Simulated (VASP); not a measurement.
# Native point defects of WS2 (Tungstenite), part 4 of 17

Which native defect is cheapest in WS2 (Tungstenite), and how does that change with the growth condition? The start is a cell from a database of measured crystal structures.

VASP 6.6.1, plane waves and PAW; the level of theory is named at each step.

So far. Step 2 (The host at zero pressure): The run ended after 16 ionic steps, 0.096 eV below its first step, once forces and stress met EDIFFG = -0.02. Step 3 (Relax the host again, on a new basis): The start already met the threshold, so nothing moved. The relaxed cell has a = 3.123, c = 12.133 Å (conventional setting).

The database entry behind the starting cell differs from later determinations by our own check (an axis about 1.4 % long against later determinations), so it need not match the best structure at ambient conditions.

## (4) The host's dielectric tensor, for the charge correction (continued)

Level of this step: LDA, no spin polarisation; plane waves and PAW (W, S) (VASP).

Parts of OUTCAR (step 4):

```text
 Found     20 irreducible k-points:

   k-points           NKPTS =     20   k-points in BZ     NKDIM =     20   number of bands    NBANDS=     24

   dimension x,y,z NGX =    18 NGY =   18 NGZ =   70
   dimension x,y,z NGXF=    36 NGYF=   36 NGZF=  140

   ENCUT  =  300.0 eV  22.05 Ry    4.70 a.u.   4.41  4.41 17.14*2*pi/ulx,y,z

   NELECT =      36.0000    total number of electrons

  Total       -0.1864554     -0.1864554     -0.3036365      0.0000000      0.0000000      0.0000000
  in kB       -2.9151712     -2.9151712     -4.7472617      0.0000000      0.0000000      0.0000000
  external PRESSURE =      -3.5258681 kB  Pullay stress =       0.0000000 kB

  energy-cutoff  :      300.00
  volume of cell :      102.48
      direct lattice vectors                 reciprocal lattice vectors
     3.122875913  0.000000000  0.000000000     0.320217654  0.184877749  0.000000000
    -1.561437957  2.704489874  0.000000000     0.000000000  0.369755498  0.000000000
     0.000000000  0.000000000 12.133367804     0.000000000  0.000000000  0.082417348

 POSITION                                       TOTAL-FORCE (eV/Angst)
 -----------------------------------------------------------------------------------
      1.56144      0.90150      9.10003         0.000000     -0.000000     -0.000000
     -0.00000      1.80299      3.03334        -0.000000      0.000000     -0.000000
      1.56144      0.90150      4.59677        -0.000000     -0.000000      0.000938
     -0.00000      1.80299     10.66346        -0.000000      0.000000      0.000938
      1.56144      0.90150      1.46991         0.000000     -0.000000     -0.000938
     -0.00000      1.80299      7.53660         0.000000      0.000000     -0.000938
 -----------------------------------------------------------------------------------
    total drift:                               -0.000000      0.000000     -0.000000

 MACROSCOPIC STATIC DIELECTRIC TENSOR (including local field effects in DFT)
 ------------------------------------------------------
          13.956277    -0.000000    -0.000000
          -0.000000    13.956277     0.000000
          -0.000000     0.000000     6.901261
 ------------------------------------------------------

 PIEZOELECTRIC TENSOR (including local field effects)  for field in x, y, z        (C/m^2)
          XX          YY          ZZ          XY          YZ          ZX
  --------------------------------------------------------------------------------
  x     0.00000     0.00000     0.00000     0.00000     0.00000     0.00000
  y     0.00000     0.00000     0.00000     0.00000     0.00000     0.00000
  z     0.00000     0.00000     0.00000     0.00000     0.00000     0.00000

 BORN EFFECTIVE CHARGES (including local field effects) (in |e|, cummulative output)
 ---------------------------------------------------------------------------------
 ion    1
    1    -0.72841     0.00000     0.00000
    2     0.00000    -0.72841     0.00000
    3    -0.00000     0.00000    -0.57568
 ion    2
    1    -0.72841     0.00000     0.00000
    2     0.00000    -0.72841     0.00000
    3    -0.00000     0.00000    -0.57568
 ion    3
    1     0.36420    -0.00000     0.00000
    2    -0.00000     0.36420    -0.00000
    3    -0.00000    -0.00000     0.28784
 ion    4
    1     0.36420    -0.00000    -0.00000
    2    -0.00000     0.36420     0.00000
    3     0.00000     0.00000     0.28784
 ion    5
    1     0.36420    -0.00000    -0.00000
    2    -0.00000     0.36420     0.00000
    3     0.00000     0.00000     0.28784
 ion    6
    1     0.36420    -0.00000     0.00000
    2    -0.00000     0.36420    -0.00000
    3    -0.00000    -0.00000     0.28784

 Eigenvectors and eigenvalues of the dynamical matrix
 ----------------------------------------------------

   1 f  =   13.311489 THz    83.638554 2PiTHz  444.023486 cm-1    55.051871 meV
             X         Y         Z           dx          dy          dz
      1.561438  0.901497  9.100026    -0.000000    0.000000   -0.353069
     -0.000000  1.802993  3.033342     0.000000    0.000000    0.353069
      1.561438  0.901497  4.596773    -0.000000   -0.000000   -0.433210
     -0.000000  1.802993 10.663457     0.000000   -0.000000    0.433210
      1.561438  0.901497  1.469911     0.000000   -0.000000   -0.433210
     -0.000000  1.802993  7.536595     0.000000   -0.000000    0.433210

   2 f  =   13.175606 THz    82.784773 2PiTHz  439.490904 cm-1    54.489903 meV
             X         Y         Z           dx          dy          dz
      1.561438  0.901497  9.100026     0.000000   -0.000000    0.359589
     -0.000000  1.802993  3.033342     0.000000    0.000000    0.359589
      1.561438  0.901497  4.596773    -0.000000   -0.000000   -0.430521
     -0.000000  1.802993 10.663457    -0.000000    0.000000   -0.430521
      1.561438  0.901497  1.469911     0.000000   -0.000000   -0.430521
     -0.000000  1.802993  7.536595    -0.000000    0.000000   -0.430521

   3 f  =   12.801950 THz    80.437024 2PiTHz  427.027085 cm-1    52.944587 meV
             X         Y         Z           dx          dy          dz
      1.561438  0.901497  9.100026    -0.000000   -0.000000   -0.000000
     -0.000000  1.802993  3.033342     0.000000    0.000000    0.000000
      1.561438  0.901497  4.596773    -0.000000   -0.000000   -0.500000
     -0.000000  1.802993 10.663457     0.000000    0.000000   -0.500000
[...]
-0.000000  1.802993  7.536595     0.336720   -0.270030   -0.000000

   6 f  =   10.786985 THz    67.776623 2PiTHz  359.815077 cm-1    44.611364 meV
             X         Y         Z           dx          dy          dz
      1.561438  0.901497  9.100026    -0.223308   -0.278459   -0.000000
     -0.000000  1.802993  3.033342     0.223308    0.278459   -0.000000
      1.561438  0.901497  4.596773    -0.270030   -0.336720    0.000000
     -0.000000  1.802993 10.663457     0.270030    0.336720   -0.000000
      1.561438  0.901497  1.469911    -0.270030   -0.336720    0.000000
     -0.000000  1.802993  7.536595     0.270030    0.336720    0.000000

   7 f  =   10.785161 THz    67.765166 2PiTHz  359.754252 cm-1    44.603822 meV
             X         Y         Z           dx          dy          dz
      1.561438  0.901497  9.100026    -0.280476    0.224927    0.000000
     -0.000000  1.802993  3.033342    -0.280476    0.224927   -0.000000
      1.561438  0.901497  4.596773     0.335882   -0.269359    0.000000
     -0.000000  1.802993 10.663457     0.335882   -0.269359   -0.000000
      1.561438  0.901497  1.469911     0.335882   -0.269359   -0.000000
     -0.000000  1.802993  7.536595     0.335882   -0.269359    0.000000

   8 f  =   10.785161 THz    67.765166 2PiTHz  359.754252 cm-1    44.603822 meV
             X         Y         Z           dx          dy          dz
      1.561438  0.901497  9.100026    -0.224927   -0.280476   -0.000000
     -0.000000  1.802993  3.033342    -0.224927   -0.280476    0.000000
      1.561438  0.901497  4.596773     0.269359    0.335882    0.000000
     -0.000000  1.802993 10.663457     0.269359    0.335882   -0.000000
      1.561438  0.901497  1.469911     0.269359    0.335882   -0.000000
     -0.000000  1.802993  7.536595     0.269359    0.335882   -0.000000

   9 f  =    9.055990 THz    56.900463 2PiTHz  302.075307 cm-1    37.452548 meV
             X         Y         Z           dx          dy          dz
      1.561438  0.901497  9.100026     0.000000    0.000000    0.000000
     -0.000000  1.802993  3.033342     0.000000   -0.000000    0.000000
      1.561438  0.901497  4.596773    -0.390063    0.312811    0.000000
     -0.000000  1.802993 10.663457    -0.390063    0.312811   -0.000000
      1.561438  0.901497  1.469911     0.390063   -0.312811    0.000000
     -0.000000  1.802993  7.536595     0.390063   -0.312811    0.000000

  10 f  =    9.055990 THz    56.900463 2PiTHz  302.075307 cm-1    37.452548 meV
             X         Y         Z           dx          dy          dz
      1.561438  0.901497  9.100026     0.000000    0.000000    0.000000
     -0.000000  1.802993  3.033342    -0.000000    0.000000   -0.000000
      1.561438  0.901497  4.596773     0.312811    0.390063   -0.000000
     -0.000000  1.802993 10.663457     0.312811    0.390063    0.000000
      1.561438  0.901497  1.469911    -0.312811   -0.390063    0.000000
     -0.000000  1.802993  7.536595    -0.312811   -0.390063    0.000000

  11 f  =    8.962230 THz    56.311354 2PiTHz  298.947828 cm-1    37.064790 meV
             X         Y         Z           dx          dy          dz
      1.561438  0.901497  9.100026     0.000000    0.000000    0.000000
     -0.000000  1.802993  3.033342    -0.000000    0.000000    0.000000
      1.561438  0.901497  4.596773     0.390064   -0.312810    0.000000
     -0.000000  1.802993 10.663457    -0.390064    0.312810   -0.000000
      1.561438  0.901497  1.469911    -0.390064    0.312810   -0.000000
     -0.000000  1.802993  7.536595     0.390064   -0.312810    0.000000

  12 f  =    8.962230 THz    56.311354 2PiTHz  298.947828 cm-1    37.064790 meV
             X         Y         Z           dx          dy          dz
      1.561438  0.901497  9.100026    -0.000000    0.000000    0.000000
     -0.000000  1.802993  3.033342     0.000000    0.000000    0.000000
      1.561438  0.901497  4.596773    -0.312810   -0.390064   -0.000000
     -0.000000  1.802993 10.663457     0.312810    0.390064    0.000000
      1.561438  0.901497  1.469911     0.312810    0.390064   -0.000000
     -0.000000  1.802993  7.536595    -0.312810   -0.390064    0.000000

  13 f  =    1.296487 THz     8.146071 2PiTHz   43.246165 cm-1     5.361839 meV
             X         Y         Z           dx          dy          dz
      1.561438  0.901497  9.100026    -0.000000   -0.000000    0.612652
     -0.000000  1.802993  3.033342     0.000000    0.000000   -0.612652
      1.561438  0.901497  4.596773     0.000000    0.000000   -0.249657
     -0.000000  1.802993 10.663457    -0.000000   -0.000000    0.249657
      1.561438  0.901497  1.469911     0.000000    0.000000   -0.249657
     -0.000000  1.802993  7.536595    -0.000000   -0.000000    0.249657
    [... 43 further lines ...]
      1.561438  0.901497  1.469911     0.248868    0.051907   -0.000000
     -0.000000  1.802993  7.536595     0.248868    0.051907   -0.000000

 MACROSCOPIC STATIC DIELECTRIC TENSOR IONIC CONTRIBUTION
 ------------------------------------------------------
           0.082822    -0.000000    -0.000000
          -0.000000     0.082822    -0.000000
          -0.000000    -0.000000     0.034657
 ------------------------------------------------------

 ELASTIC MODULI CONTR FROM IONIC RELAXATION (kBar)
 Direction    XX          YY          ZZ          XY          YZ          ZX
 --------------------------------------------------------------------------------
 XX        -545.8214   -352.8526  -1146.1370      0.0000      0.0000      0.0000
 YY        -352.8526   -545.8214  -1146.1370      0.0000     -0.0000     -0.0000
 ZZ       -1146.1370  -1146.1370  -2923.4853      0.0000      0.0000     -0.0000
 XY           0.0000      0.0000      0.0000    -96.4844      0.0000     -0.0000
 YZ          -0.0000     -0.0000      0.0000     -0.0000  -1555.7746      0.0000
 ZX           0.0000     -0.0000     -0.0000     -0.0000      0.0000  -1306.5432
 --------------------------------------------------------------------------------

 PIEZOELECTRIC TENSOR IONIC CONTR  for field in x, y, z        (C/m^2)
          XX          YY          ZZ          XY          YZ          ZX
  --------------------------------------------------------------------------------
  x     0.00000    -0.00000    -0.00000    -0.00000     0.00000    -0.00000
  y     0.00000    -0.00000     0.00000     0.00000     0.00000     0.00000
  z    -0.00000     0.00000    -0.00000     0.00000    -0.00000    -0.00000

[... 4 parts as in an earlier step ...]

[... 2 further parts left out ...]
```

CONTCAR:

```
WS2
   1.00000000000000
     3.1228759131000001    0.0000000000000000    0.0000000000000000
    -1.5614379566000001    2.7044898736000000    0.0000000000000000
     0.0000000000000000    0.0000000000000000   12.1333678035000005
  W               S
     2     4
Direct
     0.6666666667000030    0.3333333332999970    0.7500000000000000
     0.3333333332999970    0.6666666667000030    0.2500000000000000
     0.6666666667000030    0.3333333332999970    0.3788538121999991
     0.3333333332999970    0.6666666667000030    0.8788538121999991
     0.6666666667000030    0.3333333332999970    0.1211461878000009
     0.3333333332999970    0.6666666667000030    0.6211461878000009
```

Energies printed during the response cycles are not total energies of the cell. The dielectric response converges more slowly with the mesh than energies do, so tensor and charges may still move on a finer one.

This step gave:

| Property | Result |
| --- | --- |
| pressure of the cell | -0.3526 GPa |
| largest force of the cell | 9.38e-4 eV/Å |
| Fermi energy | 7.002 eV |
| gap on the k-mesh | 1.005 eV |
| least direct gap on the k-mesh | 2.334 eV |

Electronic dielectric tensor with local fields:

```
13.96  0.00  0.00
 0.00 13.96  0.00
 0.00  0.00  6.90
```

Ionic part of the static dielectric tensor:

```
0.0828 0.0000 0.0000
0.0000 0.0828 0.0000
0.0000 0.0000 0.0347
```

Born effective charge (e), principal values of the symmetric part by kind of site:

```tsv
atom	atoms with these values	low	middle	high	mean
W1	2	-0.7284	-0.7284	-0.5757	-0.6775
S3	4	0.2878	0.3642	0.3642	0.3387
```

In full for S3:

```
0.3642 0.0000 0.0000
0.0000 0.3642 0.0000
0.0000 0.0000 0.2878
```

Lines of the infrared spectrum (strongest = 100):

```tsv
position (cm⁻¹)	lines merged	squared mode dipole, relative
29	2	0.0
43	1	0.0
299	2	0.0
302	2	0.0
360	4	100
423	1	0.0
427	1	0.0
439	1	31
444	1	0.0
```

The electrons screen with a mean of 11.60 and the ions add 0.07; the sum enters the correction.

Wall times in the study that this comes from, which may hold more runs than are used here (VASP), all on 8 MPI ranks of Intel Xeon 6975P-C (Granite Rapids), shared host:

| run | level | formula | atoms | charge | k-mesh | cutoff | runs | wall time |
| --- | --- | --- | --- | --- | --- | --- | --- | --- |
| cell relaxation | LDA | WS2; W | 1 to 6 | 0 | 7×7×2 to 12×12×12 | 300 eV to 350 eV | 3 | 2.2 to 23 s each |
| DFPT phonons and dielectric response | LDA | WS2 | 6 | 0 | 8×8×2 | 300 eV | 1 | 65 s |
| SCF or partial density | LDA | WS2; W17S37 | 54 | 0 | 2×2×1 | 300 eV | 2 | 3 to 13 s each |
| relaxation of atoms | LDA | various | 8 to 54 | -2 to +2 | 1×1×1 to 2×2×1 | 300 eV | 8 | 5.2 s to 12 min each |
| relaxation of atoms | LDA, spin-polarised | various | 53 to 54 | -2 to +2 | 2×2×1 | 300 eV | 7 | 44 s to 17 min each |
| partial density | LDA, spin-polarised | W17S36; W19S35 | 53 to 54 | 0 | 2×2×1 | 300 eV | 2 | 3.4 to 4 s each |

Unfinished runs aren't counted, among them the first leg of a relaxation that had to be continued: 19 min for W19S35.

(Part 4 of 17 ends here.)

[Lines on the potential files, build, host, timing and source positions are cut from VASP's logs without a mark.]

[Logs are printed without paths, hosts, clocks, repeated set-up lines and the standing remarks that a program may print on its own settings, such as how far it seeks lower states.]

[Hosts, paths, dates, database ids (printed as entryN), source tags and the programs' standing remarks are cut or masked in the printed files.]

[In band tables of VASP the shares of atoms and orbitals are scaled to a sum of 1 inside the atoms' spheres.]

[Runs that stopped without an error message from VASP are left out.]
